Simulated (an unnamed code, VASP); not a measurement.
# Cross-check of SnTe2 between VASP and the unnamed code, part 2 of 2

Aim: how closely do two programs agree when they are given the same cell, functional and k mesh? The cell is taken from a series of runs on this material, whose earlier steps may have relaxed, scaled, displaced or heated it; both programs get it as it stands.

VASP 6.6.1 and the unnamed code.

So far: Set-up; VASP: zone-centre phonons, PBEsol.

### 3. The unnamed code: zone-centre phonons, PBEsol

Level of this step: the unnamed code beside VASP: Kohn-Sham DFT, plane waves, PBEsol (unnamed code).

The unnamed code runs on its default PAW (the set named soft_2) files.

The same cell, functional, mesh and smearing now go to the unnamed code, which takes its cutoff from its data sets.

input.yaml reads:

```yaml
crystal:
  lattice:
    - [3.716222453, 0.0, 0.0]
    - [-1.8581112265, 3.2183430504, 0.0]
    - [0.0, 0.0, 32.5772407938]
  atoms:
    - { symbol: Sn, position: [0.3333333333, 0.6666666667, 0.3069627678] }
    - { symbol: Te, position: [0.6666666667, 0.3333333333, 0.3722905783] }
    - { symbol: Te, position: [0.6666666667, 0.3333333333, 0.2416349573] }
  periodic: [true, true, false]
kpoints:
  mp_grid: { grid: [15, 15, 1] }
hamiltonian:
  xc: pbesol
scf:
  occupations: { method: methfessel_paxton, width: 0.15 }
output:
  eigenvalues: true
phonons:
  method: dfpt
```

Run with:

```console
$ dft run input.yaml --threads 8 --pin off --max-ram 14336MiB --backend cpu --events-out ev --progress --plain --runs-dir out
```

Numbers of over 12 decimals in the logs are rounded to 6 here.

Output:

```text
Warning: crystal.symmetry: narrowed to the stabiliser of the run's FFT grids — unitary ops 12 → 6. A phonons.method: dfpt run fills in the rows of the dynamical matrix that it does not solve by its symmetry operations, which is exact only for operations that map its FFT grids onto themselves: filled in by any other, the frequencies could depend on the order in which like atoms are typed, or, by more than the grids' own error, on where the crystal sits among the grids' points. Excluded: 6 operations. The run can therefore solve more perturbations, solve them on more k-points, or both, and cost more. [rest of the remark cut]
Engine: dft, aarch64-unknown-linux-gnu
Pseudopotentials: kind: paw
Pseudopotential: Sn, paw, valence charge 14, recommended cutoff 420 eV (normal), Sn.paw
Pseudopotential: Te, paw, valence charge 16, recommended cutoff 420 eV (normal), Te.paw
Functional definition: PBEsol
  exchange = pbesol_x
  correlation = pbesol_c
Crystal: 3 atoms, lattice volume = 389.626 Å³
Basis set: ecut = 420 eV, 7657 PW (Γ), exchange–correlation on 50×50×450 points (8 copies of the dense FFT grid, shifted against one another)
Bands: 28, of which v1, the nominal top of the filled ones, is band 23 counted from 1 (22 counted from 0)
Symmetry: 12 space group operations
k-points: 64 of 225 (irreducible under 2 space group operations, time reversal used)
Non-local potential: Sn, projectors of the file, l = 0: 2, l = 1: 2, l = 2: 2, l = 3: 2
Non-local potential: Te, projectors of the file, l = 0: 2, l = 1: 2, l = 2: 2, l = 3: 2
PAW form: soft (Blöchl's): semilocal exchange-correlation on the pseudo side does not see the compensation charge
PAW frozen core: Sn, regenerated for the run's functional, and the local potential with it (the file was generated under x = pbe(κ = 0.804, μ = 0.219515), c = pbe(β = 0.066725))
PAW frozen core: Te, regenerated for the run's functional, and the local potential with it (the file was generated under x = pbe(κ = 0.804, μ = 0.219515), c = pbe(β = 0.066725))
PAW one-centre angular grid: Sn, 590 points (default); XC on 64 Gauss nodes
PAW one-centre angular grid: Te, 590 points (default); XC on 64 Gauss nodes
Initial density: superposition of atomic densities (neutral atoms: chi_scale 0, normalization atom), corrected by the library's trained network
Initial wavefunctions: pseudopotential atomic-orbital guess
Functional: x = pbesol(κ = 0.804, μ = 0.123457), c = pbesol(β = 0.046)
SCF iter   1: F=—  HF=-19752.426470 eV  |F-HF|=—  |Δ(HF+E_count)|=         —  Δρ=1.77e-3  dr2=1.45e-2  ethr=1.77e-3  ⟨swp⟩=16.0  Hψ=13007  notcnv=0
preconditioner: auto → LDOS  [metal: Δε(μ)=0.058 eV  Ē_g=8.195 eV  σ=0.150 eV  W_gap=0.32  n_scr=18 (ndim 8)  ℏωp=7.5 eV  f_vac=0.740  D(μ)=1.85/eV (n_scr^D=8)  β→1.0]
SCF iter   2: F=—  HF=-19752.424210 eV  |F-HF|=—  |Δ(HF+E_count)|=   2.26e-3  S|Δr|=    0.00e0  Δρ=9.88e-4  dr2=5.34e-3  ethr=3.15e-5  ⟨swp⟩=3.6  Hψ=4730  notcnv=0  defer=21
SCF iter   3: F=—  HF=-19752.422960 eV  |F-HF|=—  |Δ(HF+E_count)|=   1.25e-3  S|Δr|=    0.00e0  Δρ=3.30e-4  dr2=8.61e-4  ethr=1.16e-5  ⟨swp⟩=2.9  Hψ=3631  notcnv=0  defer=21
SCF iter   4: F=—  HF=-19752.422785 eV  |F-HF|=—  |Δ(HF+E_count)|=   1.75e-4  S|Δr|=    0.00e0  Δρ=8.35e-5  dr2=3.01e-5  ethr=1.87e-6  ⟨swp⟩=3.1  Hψ=3663  notcnv=0  defer=21
SCF iter   5: F=—  HF=-19752.422790 eV  |F-HF|=—  |Δ(HF+E_count)|=   5.14e-6  S|Δr|=    0.00e0  Δρ=1.92e-5  dr2=1.68e-6  ethr=6.54e-8  ⟨swp⟩=3.0  Hψ=3750  notcnv=0  defer=21
SCF iter   6: F=—  HF=-19752.422783 eV  |F-HF|=—  |Δ(HF+E_count)|=   7.08e-6  S|Δr|=    0.00e0  Δρ=5.06e-6  dr2=1.22e-7  ethr=3.66e-9  ⟨swp⟩=3.3  Hψ=3382  notcnv=0  defer=21
SCF iter   7: F=—  HF=-19752.422783 eV  |F-HF|=—  |Δ(HF+E_count)|=   1.50e-7  S|Δr|=    0.00e0  Δρ=1.43e-6  dr2=7.83e-9  ethr=2.66e-10  ⟨swp⟩=3.7  Hψ=4146  notcnv=0  defer=21
SCF iter   8: F=—  HF=-19752.422783 eV  |F-HF|=—  |Δ(HF+E_count)|=   1.32e-8  S|Δr|=    0.00e0  Δρ=3.12e-7  dr2=3.00e-10  ethr=1.70e-11  ⟨swp⟩=3.0  Hψ=3575  notcnv=0  defer=21
SCF iter   9: F=—  HF=-19752.422783 eV  |F-HF|=—  |Δ(HF+E_count)|=   4.92e-9  S|Δr|=    0.00e0  Δρ=7.99e-8  dr2=2.51e-11  ethr=1.00e-12  ⟨swp⟩=3.2  Hψ=3088  notcnv=0  defer=21
SCF iter  10: F=-19752.422783 eV  HF=-19752.422783 eV  |F-HF|=9.46e-11  |Δ(HF+E_count)|=  9.28e-10  S|Δr|=    0.00e0  Δρ=1.15e-8  dr2=7.44e-13  ethr=1.00e-12  ⟨swp⟩=17.1  Hψ=13134  notcnv=0
SCF 1 converged in 10 iterations: F = -19752.422783 eV  dr2 = 7.44e-13
  greatest PAW one-centre occupation: 0.998 electrons in one spin orbital (limit 2), on the Te atom at site 2 (counted from 0), in its partial waves of l = 2
DFPT response loops at Γ: preconditioner auto → none (partly filled bands, converged f_vac=0.740); β = 0.50; Broyden in place of MSR1
SCF converged after 10 iterations
Stability not checked: this state was not tested for a lower state beside it, because cold or Methfessel-Paxton smearing, or corrected tetrahedra, fill the levels in a way that the test cannot read (fill_not_monotonic; see scf.lower_state_search)
Free energy (F): -19752.422783 eV
Harris-Foulkes:  -19752.422783 eV  (|F-HF|=9.46e-11)
Internal energy: -19752.423285 eV  (E = F + TS)
E sigma→0 (E₀):  -19752.422909 eV
Entropy (-TS):   0.000502 eV (0.167 meV/atom)
Fermi energy:    -4.956434 eV
--- Per-component energies (eV) ---
  E_band       = -1248.934572
  E_kinetic    = 548.400531
  E_local      = -99603.896991  (includes V_loc(G=0)·N_el)
  E_nonlocal   = -646.402210
  E_hartree    = 49935.741362
  E_xc         = -625.955031
  E_vxc        = -305.006373  (∫ρ·V_xc dr)
  E_paw        = -13233.506306  (= ΣΔE_a)
  E_vpaw       = -1113.511763  (= ΣTr[D̂ρ^β])
  E_aug_tail   = -0.000381  (compensation charges beyond the density's cutoff)
  E_ewald      = 43872.161270
  E_core_change = 1.034470  (= ΣΔE_core)
  E_smearing   = 0.000502  (= −TS)
  E_closure    = 0.000000  (closes the sum)
  Σ components = -19752.422783   (vs F -19752.422783, Δ=0.00e0)
--- Band table (eV; the first three rows and the last of 64) ---
  k-point 0: bands = [... 19 lower, -4.3209, -4.1543, -4.1543, -3.6561, -3.6561, -0.8857 (-0.8861°), -0.5603, -0.5603, ... 1 higher]
  k-point 1: bands = [... 19 lower, -4.9481, -4.2883, -4.0955, -3.9005, -3.7341, -0.9282 (-0.9282°), -0.7301 (-0.7307°), -0.4853, ... 1 higher]
  k-point 2: bands = [... 19 lower, -5.9509, -5.0423, -4.6195, -3.9404, -3.7997, -1.6240 (-1.6240°), -0.4668 (-0.4677°), -0.3651, ... 1 higher]
  k-point 63: bands = [... 19 lower, -8.5066, -7.8596, -6.5245, -6.0534, -5.0412, -3.0190, -1.2326, -0.8506, ... 1 higher]
  ° read free of the cell's end (the report's vacuum.weakly_bound_levels)
--- Phonons (Γ-DFPT): 6 representative perturbations + reference, on 64 of 225 k-points (Σ response iterations 24) ---
  ASR residual: 1.863e-4 → 0.000e0 eV/Å²; symmetrization residual: 1.150e-4 eV/Å²
  The last average, over the group as it would stand without the narrowing to the FFT grids, took up to 2.507e-5 eV/Å² of the zone centre's force constants
  ASR residual per site (eV/Å²): 1.86e-4 5.61e-5 1.06e-4
  Γ frequencies (cm⁻¹): 0.00 0.00 0.00 61.53 61.53 93.13 93.13 106.80 114.66
  non-analytic LO–TO correction: not included (Born effective charges unavailable; polar crystals: no LO–TO splitting at Γ)
```

The job ended after 71 s (8 threads of Arm Neoverse V2, shared host).

Reading the cycles: dr2 is the Hartree energy of the density residual (eV), the measure of convergence; HF is the Harris–Foulkes estimate of the energy, which meets the free energy F at convergence.

### 4. Side by side

Known differences besides the potentials themselves: the unnamed code cuts the interaction across the vacuum, VASP repeats the sheet with a dipole correction (LDIPOL); the data sets hold 46 valence electrons in the unnamed code (on its default PAW (the set named soft_2) files) and 26 in VASP; the cutoff is 420 eV in the unnamed code and 500 eV in VASP; the unnamed code makes its cores anew for this functional, VASP keeps those of its PBE data sets. Total energies have different zeros and are not compared.

The two programs side by side:

| quantity | unnamed code | VASP | difference |
| --- | --- | --- | --- |
| frequency 1 of the sorted lists (cm⁻¹) | 0.0 | -56.1 | +56.1 |

That frequency is where the two lists differ most. Here are all the zone-centre modes by rising frequency (cm⁻¹; imaginary ones negative). Three are rigid translations and should lie at zero:

| program | modes |
| --- | --- |
| unnamed code | 0.0, 0.0, 0.0, 61.5, 61.5, 93.1, 93.1, 106.8, 114.7 |
| VASP | -56.1, -0.1, -0.1, 61.7, 61.7, 93.3, 93.3, 104.5, 107.0 |

Not compared: the zone-centre modes one by one (VASP has an acoustic mode far from zero). Where the cell holds vacuum, a pressure given here is an average over it and none of the material.

### 5. Outcome

```yaml
difference_in_frequency_1_of_the_sorted_lists_zone_centre_phonons_pbesol: 56 cm⁻¹
```

In words: The difference in frequency 1 of the sorted lists is 56 cm⁻¹ (zone-centre phonons, PBEsol). The data sets hold unlike numbers of valence electrons (46 in the unnamed code and 26 in VASP), so part of the differences may come from the potentials. What causes the difference of the zone-centre phonons, PBEsol pair stays open here. How closely two codes agree says nothing of how well the functional describes the real material.

### Rerun: the dipole correction in a response run

This part doesn't show the input or log of the run discussed here.

The input of VASP's phonon run of SnTe2 at PBEsol combines linear response (IBRION = 8) with the dipole correction (LDIPOL). VASP doesn't warn of that, but in this version the combination can spoil the modes that move atoms along the normal. The modes show it: a free slab can be moved in any direction at no cost, so three of them must be zero, yet only two lie within 10 cm⁻¹ of zero.

The rerun leaves the dipole correction out. Changes to INCAR:

```diff
-LDIPOL = .TRUE.
-IDIPOL = 3
-DIPOL = 0.5 0.5 0.307
-LVHAR = .TRUE.
-KPAR = 2
+KPAR = 8
```

KPAR shares the k points among the ranks. Before and after:

| run | LDIPOL |
| --- | --- |
| first run | on |
| rerun | off |
| finite displacements | on |

The modes in cm⁻¹, with imaginary ones negative and each column sorted, so that a row need not be the same vibration throughout:

| no. | first run | rerun | finite displacements | unnamed code, unchanged |
| --- | --- | --- | --- | --- |
| 1 | -56.1 | -0.1 | -0.1 | 0.0 |
| 2 | -0.1 | -0.1 | -0.1 | 0.0 |
| 3 | -0.1 | -0.1 | -0.1 | 0.0 |
| 4 | 61.7 | 61.7 | 61.6 | 61.5 |
| 5 | 61.7 | 61.7 | 61.6 | 61.5 |
| 6 | 93.3 | 93.3 | 93.6 | 93.1 |
| 7 | 93.3 | 93.3 | 93.6 | 93.1 |
| 8 | 104.5 | 106.9 | 107.1 | 106.8 |
| 9 | 107.0 | 115.4 | 115.5 | 114.7 |

Finite displacements (IBRION = 6) are an independent check, and do work with the dipole correction. Row by row, the rerun and that check differ by at most 0.3 cm⁻¹. The first run was on 2 MPI ranks of Intel Xeon Platinum 8488C (Sapphire Rapids), shared host. The new runs used another build of VASP 6.6.1, on 8 MPI ranks of AMD EPYC (Zen 3) in a virtual machine, shared host.

Row by row, the first run and the rerun differ most at no. 1 (-56.1 against -0.1 cm⁻¹) and no. 9 (107.0 against 115.4 cm⁻¹). Row by row, the rerun and the unnamed code differ by at most 0.8 cm⁻¹. These values supersede the first ones. Other numbers and conclusions above still rest on the first settings, and may be off too.

[Lines on the potential files, build, host, timing and source positions are cut from VASP's logs without a mark.]

[Logs are printed without paths, hosts, clocks, repeated set-up lines and the standing remarks that a program may print on its own settings, such as how far it seeks lower states.]

[Hosts, paths, dates, database ids (printed as entryN), source tags and the programs' standing remarks are cut or masked in the printed files.]

[VASP runs that did not converge can be left out without a line of their own.]
